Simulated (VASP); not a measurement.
# ZrSe2: band edges, masses and strain, part 5 of 11

The runs below take ZrSe2 at its given cell and follow the band edges through several levels. The start is a cell from a database of measured crystal structures.

VASP 6.6.1, plane waves and PAW; the level of theory is named at each step.

So far, least gap on mesh and path (eV): step 3 (bands on a dense mesh, PBE) 0.299; step 5 (bands with spin-orbit coupling, PBE, spin-orbit coupling) 0.161.

The database entry behind the starting cell differs from later determinations by our own check (c about 0.8 % long), so it need not match the best structure at ambient conditions.

## Step 7: Dielectric tensor, Born charges and zone-centre modes (continued)

Level of this step: PBE; plane waves and PAW (Zr_sv, Se) (VASP).

From OUTCAR (step 7):

```text
   k-points           NKPTS =    100   k-points in BZ     NKDIM =    100   number of bands    NBANDS=     18

   NELECT =      24.0000    total number of electrons

  Total        0.1337514      0.1337513      0.6885285      0.0000000      0.0000000      0.0000000
  in kB        2.7703677      2.7703668     14.2613636      0.0000000      0.0000000      0.0000000
  external PRESSURE =       6.6006994 kB  Pullay stress =       0.0000000 kB

 POSITION                                       TOTAL-FORCE (eV/Angst)
 -----------------------------------------------------------------------------------
      0.00000      0.00000      0.00000        -0.000000      0.000000      0.000000
     -0.00000      2.19278      1.57709         0.000000      0.000000      0.006535
      1.89900      1.09639      4.61491        -0.000000      0.000000     -0.006535
 -----------------------------------------------------------------------------------
    total drift:                               -0.000000      0.000000      0.000000

 MACROSCOPIC STATIC DIELECTRIC TENSOR (including local field effects in DFT)
 ------------------------------------------------------
          16.382243     0.000000     0.000000
           0.000000    16.382239     0.000000
           0.000000    -0.000000     7.609208
 ------------------------------------------------------

 PIEZOELECTRIC TENSOR (including local field effects)  for field in x, y, z        (C/m^2)
          XX          YY          ZZ          XY          YZ          ZX
  --------------------------------------------------------------------------------
  x     0.00000     0.00000     0.00000     0.00000     0.00000     0.00000
  y     0.00000     0.00000     0.00000     0.00000     0.00000     0.00000
  z     0.00000     0.00000     0.00000     0.00000     0.00000     0.00000

 BORN EFFECTIVE CHARGES (including local field effects) (in |e|, cummulative output)
 ---------------------------------------------------------------------------------
 ion    1
    1     7.64563     0.00000     0.00000
    2     0.00000     7.64562     0.00000
    3     0.00000     0.00000     1.96276
 ion    2
    1    -3.82281     0.00000     0.00000
    2     0.00000    -3.82281     0.00000
    3     0.00000     0.00000    -0.98138
 ion    3
    1    -3.82281     0.00000     0.00000
    2     0.00000    -3.82281     0.00000
    3     0.00000     0.00000    -0.98138

 Eigenvectors and eigenvalues of the dynamical matrix
 ----------------------------------------------------

   1 f  =    7.181461 THz    45.122448 2PiTHz  239.547743 cm-1    29.700122 meV
             X         Y         Z           dx          dy          dz
      0.000000  0.000000  0.000000     0.000000   -0.000000   -0.796181
     -0.000002  2.192777  1.577092     0.000000   -0.000000    0.427841
      1.899002  1.096387  4.614908    -0.000000    0.000000    0.427841

   2 f  =    5.608819 THz    35.241247 2PiTHz  187.090051 cm-1    23.196200 meV
             X         Y         Z           dx          dy          dz
      0.000000  0.000000  0.000000     0.000000   -0.000000   -0.000000
     -0.000002  2.192777  1.577092     0.000000   -0.000000    0.707107
      1.899002  1.096387  4.614908    -0.000000    0.000000   -0.707107

   3 f  =    4.257179 THz    26.748646 2PiTHz  142.004211 cm-1    17.606270 meV
             X         Y         Z           dx          dy          dz
      0.000000  0.000000  0.000000     0.000000   -0.000000    0.000000
     -0.000002  2.192777  1.577092     0.707107    0.000000   -0.000000
      1.899002  1.096387  4.614908    -0.707107   -0.000000    0.000000

   4 f  =    4.257179 THz    26.748642 2PiTHz  142.004191 cm-1    17.606268 meV
             X         Y         Z           dx          dy          dz
      0.000000  0.000000  0.000000    -0.000000    0.000000   -0.000000
     -0.000002  2.192777  1.577092    -0.000000    0.707107    0.000000
      1.899002  1.096387  4.614908     0.000000   -0.707107   -0.000000

   5 f  =    3.118948 THz    19.596927 2PiTHz  104.036899 cm-1    12.898926 meV
             X         Y         Z           dx          dy          dz
      0.000000  0.000000  0.000000     0.801168    0.000000    0.000000
     -0.000002  2.192777  1.577092    -0.423161   -0.000000   -0.000000
      1.899002  1.096387  4.614908    -0.423161   -0.000000    0.000000

   6 f  =    3.118947 THz    19.596924 2PiTHz  104.036884 cm-1    12.898924 meV
             X         Y         Z           dx          dy          dz
      0.000000  0.000000  0.000000    -0.000000    0.801168   -0.000000
     -0.000002  2.192777  1.577092     0.000000   -0.423161    0.000000
      1.899002  1.096387  4.614908     0.000000   -0.423161   -0.000000

   7 f/i=    0.000401 THz     0.002518 2PiTHz    0.013365 cm-1     0.001657 meV
             X         Y         Z           dx          dy          dz
      0.000000  0.000000  0.000000    -0.000000    0.000000    0.605059
     -0.000002  2.192777  1.577092    -0.000000    0.000000    0.562985
      1.899002  1.096387  4.614908    -0.000000    0.000000    0.562985

   8 f/i=    0.026021 THz     0.163497 2PiTHz    0.867980 cm-1     0.107616 meV
             X         Y         Z           dx          dy          dz
      0.000000  0.000000  0.000000     0.000003   -0.598440    0.000000
     -0.000002  2.192777  1.577092     0.000003   -0.566511    0.000000
      1.899002  1.096387  4.614908     0.000003   -0.566511    0.000000

   9 f/i=    0.026021 THz     0.163497 2PiTHz    0.867980 cm-1     0.107616 meV
             X         Y         Z           dx          dy          dz
      0.000000  0.000000  0.000000    -0.598440   -0.000003   -0.000000
     -0.000002  2.192777  1.577092    -0.566511   -0.000003   -0.000000
      1.899002  1.096387  4.614908    -0.566511   -0.000003   -0.000000

 MACROSCOPIC STATIC DIELECTRIC TENSOR IONIC CONTRIBUTION
 ------------------------------------------------------
          59.345694     0.000000     0.000000
           0.000000    59.345677    -0.000000
           0.000000    -0.000000     0.738595
 ------------------------------------------------------

 ELASTIC MODULI CONTR FROM IONIC RELAXATION (kBar)
 Direction    XX          YY          ZZ          XY          YZ          ZX
 --------------------------------------------------------------------------------
 XX        -359.3002   -231.1199   -493.7868      0.0000    194.7599     -0.0000
 YY        -231.1199   -359.3000   -493.7867      0.0000   -194.7599     -0.0000
 ZZ        -493.7868   -493.7867   -825.9388      0.0000     -0.0000     -0.0000
 XY           0.0000      0.0000      0.0000    -64.0901     -0.0000    178.4458
 YZ         194.7599   -194.7599     -0.0000     -0.0000   -591.8452      0.0000
 ZX          -0.0000     -0.0000     -0.0000    178.4458      0.0000   -496.8458
 --------------------------------------------------------------------------------

 PIEZOELECTRIC TENSOR IONIC CONTR  for field in x, y, z        (C/m^2)
          XX          YY          ZZ          XY          YZ          ZX
  --------------------------------------------------------------------------------
  x    -0.00000     0.00000    -0.00000    -0.00000     0.00000     0.00000
  y    -0.00000    -0.00000    -0.00000    -0.00000    -0.00000     0.00000
  z     0.00000     0.00000     0.00000     0.00000     0.00000    -0.00000

[... 7 parts as in an earlier step ...]

[... 3 further parts left out ...]
```

Energies printed during the response cycles are not total energies of the cell. The dielectric response converges more slowly with the mesh than energies do, so tensor and charges may still move on a finer one.

Numbers from this step:

- bands: 18
- irreducible k-points: 100
- pressure of the cell: 0.6601 GPa
- largest force of the cell: 0.006535 eV/Å
- Fermi energy: 4.477 eV
- gap on the k-mesh: 0.2996 eV
- least direct gap on the k-mesh: 1.044 eV

Electronic dielectric tensor with local fields:

```
16.38  0.00  0.00
 0.00 16.38  0.00
 0.00  0.00  7.61
```

Ionic part of the static dielectric tensor:

```
59.35  0.00  0.00
 0.00 59.35  0.00
 0.00  0.00  0.74
```

Born effective charge (e), principal values of the symmetric part by kind of site:

```tsv
atom	atoms with these values	low	middle	high	mean
Zr1	1	1.96	7.65	7.65	5.75
Se2	2	-3.82	-3.82	-0.98	-2.88
```

In full for Se2:

```
-3.82  0.00  0.00
 0.00 -3.82  0.00
 0.00  0.00 -0.98
```

Lines of the infrared spectrum (strongest = 100):

```tsv
position (cm⁻¹)	lines merged	squared mode dipole, relative
104	2	100
142	2	0.0
187	1	0.0
240	1	3.3
```

Transverse limit, no LO-TO splitting. The modes at Γ (shares of kinetic energy by element, %):

```tsv
mode	frequency (cm⁻¹)	symmetry	IR	Zr %	Se %
1	-0.9	acoustic	7.0e-5	36	64
2	-0.9	acoustic	7.0e-5	36	64
3	0.0	acoustic	3.2e-11	37	63
4	104.0	Eu	1.0	64	36
5	104.0	Eu	1.0	64	36
6	142.0	Eg	0	0	100
7	142.0	Eg	0	0	100
8	187.1	A1g	0	0	100
9	239.5	A2u	0.067	63	37
```

Displacements in mode 4 (104.0 cm⁻¹), the largest set to 1:
```
Zr1  0.00  1.00  0.00
Se2  0.00 -0.57  0.00
Se3  0.00 -0.57  0.00
```

Displacements in mode 8 (187.1 cm⁻¹), the largest set to 1:
```
Zr1  0.00  0.00  0.00
Se2  0.00  0.00  1.00
Se3  0.00  0.00 -1.00
```

## Step 8: Bands on the mesh of the strain series

The unstrained gap is taken on the mesh of the strained cells, so that mesh errors cancel.

INCAR

```
SYSTEM = ZrSe2
PREC = Accurate
ENCUT = 400
EDIFF = 1E-06
NELM = 100
ISMEAR = 0
SIGMA = 0.02
LREAL = .FALSE.
ALGO = Normal
GGA = PE
NBANDS = 25
LASPH = .TRUE.
LORBIT = 11
LWAVE = .FALSE.
LCHARG = .FALSE.
KPAR = 4
ISIF = 2
```

POSCAR

```
ZrSe2
1.0
    3.7980000000      0.0000000000      0.0000000000
   -1.8990000000      3.2891640000      0.0000000000
    0.0000000000      0.0000000000      6.1920000000
Zr Se
1 2
Direct
    0.0000000000      0.0000000000      0.0000000000
    0.3333330000      0.6666670000      0.2546983659
    0.6666670000      0.3333330000      0.7453016341
```

KPOINTS

```
Automatic mesh
0
Gamma
8 8 6
0 0 0
```

KPOINTS_OPT

```
Line mode
16
Line-mode
Reciprocal
  0.00000000   0.00000000   0.00000000 GAMMA
  0.50000000   0.00000000   0.00000000 M

  0.50000000   0.00000000   0.00000000 M
  0.33333333   0.33333333   0.00000000 K

  0.33333333   0.33333333   0.00000000 K
  0.00000000   0.00000000   0.00000000 GAMMA

  0.00000000   0.00000000   0.00000000 GAMMA
  0.00000000   0.00000000   0.50000000 A

  0.00000000   0.00000000   0.50000000 A
  0.50000000   0.00000000   0.50000000 L

  0.50000000   0.00000000   0.50000000 L
  0.33333333   0.33333333   0.50000000 H

  0.33333333   0.33333333   0.50000000 H
  0.00000000   0.00000000   0.50000000 A

  0.50000000   0.00000000   0.50000000 L
  0.50000000   0.00000000   0.00000000 M

  0.33333333   0.33333333   0.00000000 K
  0.33333333   0.33333333   0.50000000 H
```

PAW data sets: Zr_sv and Se (PBE family, release 64).

Launch:

```bash
mpirun -np 4 vasp_std
```

What it wrote:

```text
[... set-up lines as in an earlier step ...]
 entering main loop
       N       E                     dE             d eps       ncg     rms          rms(c)
DAV:   1     0.130898369943E+03    0.13090E+03   -0.96561E+03  2500   0.713E+02
DAV:   2    -0.135969876076E+02   -0.14450E+03   -0.13943E+03  3135   0.197E+02
DAV:   3    -0.210583015758E+02   -0.74613E+01   -0.73829E+01  3894   0.395E+01
DAV:   4    -0.212194116430E+02   -0.16111E+00   -0.16092E+00  3301   0.483E+00
DAV:   5    -0.212207455336E+02   -0.13339E-02   -0.13338E-02  3410   0.455E-01    0.128E+01
DAV:   6    -0.196369844210E+02    0.15838E+01   -0.42290E+00  2682   0.928E+00    0.510E+00
DAV:   7    -0.195747940333E+02    0.62190E-01   -0.28285E-01  2854   0.263E+00    0.263E+00
DAV:   8    -0.195721985744E+02    0.25955E-02   -0.63228E-02  3062   0.132E+00    0.455E-01
DAV:   9    -0.195729261941E+02   -0.72762E-03   -0.79104E-03  2861   0.496E-01    0.225E-01
DAV:  10    -0.195732176240E+02   -0.29143E-03   -0.65403E-04  3076   0.155E-01    0.849E-02
DAV:  11    -0.195732052154E+02    0.12409E-04   -0.39285E-05  3087   0.307E-02    0.249E-02
DAV:  12    -0.195732229590E+02   -0.17744E-04   -0.22100E-05  2680   0.228E-02    0.800E-03
DAV:  13    -0.195732238676E+02   -0.90861E-06   -0.11847E-06  3067   0.482E-03
   1 F= -.19573224E+02 E0= -.19573224E+02  d E =-.174614E-19
 Start KPOINTS_OPT (optional k-point list driver)
k-point batch [1-50\144]
       N       E                     dE             ncg
DAV:   1    -0.450785019259E+04   -0.28182E+05     2524
DAV:   2    -0.116286767751E+05   -0.71208E+04     3099
DAV:   3    -0.119930457741E+05   -0.36437E+03     3965
DAV:   4    -0.119995154092E+05   -0.64696E+01     3198
DAV:   5    -0.119995817345E+05   -0.66325E-01     3417
DAV:   6    -0.119995830164E+05   -0.12819E-02     3388
DAV:   7    -0.119995830365E+05   -0.20136E-04     2952
DAV:   8    -0.119995830370E+05   -0.46384E-06     2215
[...]
k-point batch [101-144\144]
       N       E                     dE             ncg
DAV:   1     0.499591902711E+03   -0.32003E+05     2224
DAV:   2    -0.568917102918E+04   -0.61888E+04     2717
DAV:   3    -0.600049247228E+04   -0.31132E+03     3419
DAV:   4    -0.600751618358E+04   -0.70237E+01     2789
DAV:   5    -0.600760436600E+04   -0.88182E-01     3043
DAV:   6    -0.600760545777E+04   -0.10918E-02     2778
DAV:   7    -0.600760549557E+04   -0.37793E-04     2655
DAV:   8    -0.600760549700E+04   -0.14392E-05     1951
DAV:   9    -0.600760549709E+04   -0.88508E-07     1748
```

Elapsed: 21 s, on 4 MPI ranks of Intel Xeon 6975P-C (Granite Rapids), shared host; peak memory 0.95 GiB; 79 s of CPU time.

Parts of OUTCAR (step 8):

```text
   k-points           NKPTS =     50   k-points in BZ     NKDIM =     50   number of bands    NBANDS=     25

   NELECT =      24.0000    total number of electrons

 E-fermi :   4.4000

 k-point     1 :       0.0000    0.0000    0.0000
  band No.  band energies     occupation
    ...
      8       1.6340      2.00000
      9       1.6340      2.00000
     10       4.2289      2.00000
     11       4.2289      2.00000
     12       4.2816      2.00000
     13       5.3219      0.00000
     14       5.3219      0.00000
     15       5.7541      0.00000
     16       8.4502      0.00000
     17       8.4502      0.00000
    ...

  Total        0.1610460      0.1610460      0.6747668     -0.0000000      0.0000000     -0.0000000
  in kB        3.3357164      3.3357154     13.9763201     -0.0000000      0.0000000     -0.0000000
  external PRESSURE =       6.8825840 kB  Pullay stress =       0.0000000 kB

 POSITION                                       TOTAL-FORCE (eV/Angst)
 -----------------------------------------------------------------------------------
      0.00000      0.00000      0.00000         0.000000      0.000000      0.000000
     -0.00000      2.19278      1.57709         0.000000     -0.000000      0.002268
      1.89900      1.09639      4.61491        -0.000000      0.000000     -0.002268
 -----------------------------------------------------------------------------------
    total drift:                               -0.000000      0.000000      0.000000

  FREE ENERGIE OF THE ION-ELECTRON SYSTEM (eV)
  ---------------------------------------------------
  free  energy   TOTEN  =       -19.5732238676 eV

  energy  without entropy=      -19.5732238676  energy(sigma->0) =      -19.57322387

[... 7 parts as in an earlier step ...]

[... 9 further parts left out ...]
```

This step gave:

```yaml
scf_cycles: 13
bands: 25
irreducible_k_points: 50
free_energy_toten: -19.57 eV
fermi_energy: 4.4 eV
pressure: 0.6883 GPa
least_gap_on_mesh_and_path: 0.2960 eV
least_direct_gap_on_mesh_and_path: 1.040 eV
valence_top_at_k: 0.03333, 0, 0
```

Electronic bands along the path, in eV, zero at the valence-band top; v1 is the highest filled band, c1 the lowest empty one:

```tsv
point	v4	v3	v2	v1	c1	c2	c3	c4
Γ	-2.65	-0.05	-0.05	0.00	1.04	1.04	1.47	4.17
0.53 of the way	-2.86	-2.43	-1.15	-0.83	0.77	2.12	2.29	4.26
M	-2.69	-2.46	-2.20	-1.37	0.49	2.50	2.86	4.72
0.47 of the way	-2.56	-2.44	-2.34	-1.86	1.25	2.48	2.66	4.16
K	-3.54	-2.33	-2.33	-1.76	1.72	2.55	2.55	3.98
0.47 of the way	-3.21	-2.39	-1.94	-0.89	1.24	2.00	2.62	3.57
Γ	-2.65	-0.05	-0.05	0.00	1.04	1.04	1.47	4.17
0.47 of the way	-2.62	-0.94	-0.14	-0.14	1.03	1.03	1.75	4.35
A	-2.59	-2.14	-0.24	-0.24	1.01	1.01	1.87	4.58
0.47 of the way	-2.47	-2.19	-1.07	-1.03	0.83	2.08	2.61	3.55
L	-2.65	-2.55	-1.02	-0.99	0.30	2.49	2.84	4.34
0.47 of the way	-2.62	-2.54	-1.88	-1.33	0.94	2.45	2.58	4.12
H	-3.33	-2.42	-2.03	-2.03	1.78	2.12	2.12	4.81
0.53 of the way	-2.55	-1.97	-1.73	-1.03	1.40	1.60	2.82	3.70
A	-2.59	-2.14	-0.24	-0.24	1.01	1.01	1.87	4.58
jump to L	-2.65	-2.55	-1.02	-0.99	0.30	2.49	2.84	4.34
0.47 of the way	-2.57	-2.55	-1.50	-1.17	0.42	2.50	2.85	4.59
M	-2.69	-2.46	-2.20	-1.37	0.49	2.50	2.86	4.72
jump to K	-3.54	-2.33	-2.33	-1.76	1.72	2.55	2.55	3.98
0.47 of the way	-3.60	-2.19	-2.19	-2.02	1.75	2.33	2.33	4.34
H	-3.33	-2.42	-2.03	-2.03	1.78	2.12	2.12	4.81
```

Of the projections kept (Zr, Se), the largest for each band there; the rest of the weight can lie on other orbitals:

```tsv
point	v4	v3	v2	v1	c1	c2	c3	c4
Γ	Se 0.54	Se 0.98	Se 0.98	Se 0.99	Zr 0.95	Zr 0.95	Zr 0.86	Zr 0.58
M	Se 0.62	Se 0.57	Se 0.94	Se 0.95	Zr 0.76	Zr 0.99	Zr 0.95	Zr 0.81
K	Se 0.70	Se 0.74	Se 0.74	Se 0.92	Zr 0.94	Zr 0.78	Zr 0.78	Zr 0.82
Γ	Se 0.54	Se 0.98	Se 0.98	Se 0.99	Zr 0.95	Zr 0.95	Zr 0.86	Zr 0.58
A	Se 0.53	Se 0.99	Se 0.98	Se 0.98	Zr 0.95	Zr 0.95	Zr 0.77	Zr 0.57
L	Se 0.60	Se 0.65	Se 0.94	Se 0.95	Zr 0.84	Zr 0.99	Zr 0.95	Zr 0.70
```

For the least gap on mesh and path, step 3 gave 0.299 eV; this run, with k-mesh 8×8×6 and points per path segment 16, gives 0.296 eV.

## A fault in the set-up: too coarse a k mesh for the dielectric tensor

The dielectric tensor of the phonon run of ZrSe2 at PBE comes from a 12×12×6 mesh. It converges far more slowly with the k mesh than the energy does, because the transitions with the least energy weigh most and often lie in a small part of the zone. VASP doesn't warn of that, so only denser meshes can show it.

The rerun has a denser mesh (without the modes, to save time). Changes to INCAR:

```diff
-KPAR = 4
+KPAR = 16
-IBRION = 8
```

KPOINTS:

```
Automatic mesh
0
Gamma
24 24 12
0 0 0
```

KPAR shares the k points among the ranks. The runs side by side:

| run | k mesh | ε∞ xx | ε∞ zz | Born charge xx of the first Zr (e) | Born charge xx of the first Se (e) | wall time |
| --- | --- | --- | --- | --- | --- | --- |
| first run | 12×12×6 | 16.382 | 7.609 | 7.646 | -3.823 | 10 min |
| the same again | 12×12×6 | 16.382 | 7.609 | 7.646 | -3.823 | 5.9 min |
| test | 18×18×9 | 15.851 | 7.571 | 7.542 | -3.771 | 7.3 min |
| rerun | 24×24×12 | 15.805 | 7.568 | 7.536 | -3.768 | 14 min |

The last step of the series changes these results by at most 0.046 in ε∞ and 0.007 e, which is about how well the rerun is converged in this setting. The first run was on 4 MPI ranks of Intel Xeon 6975P-C (Granite Rapids), shared host. The new runs used another build of VASP 6.6.1, on 16 MPI ranks of AMD EPYC (Zen 4) in a virtual machine, shared host.

ε∞ xx goes from 16.382 to 15.805 (-3.5 %). These values supersede the first ones. Other numbers and conclusions above still rest on the first settings, and may be off too.

(Part 5 of 11 ends here.)

[Lines on the potential files, build, host, timing and source positions are cut from VASP's logs without a mark.]

[Logs are printed without paths, hosts, clocks, repeated set-up lines and the standing remarks that a program may print on its own settings, such as how far it seeks lower states.]

[Hosts, paths, dates, database ids (printed as entryN), source tags and the programs' standing remarks are cut or masked in the printed files.]

[In band tables of VASP the shares of atoms and orbitals are scaled to a sum of 1 inside the atoms' spheres.]
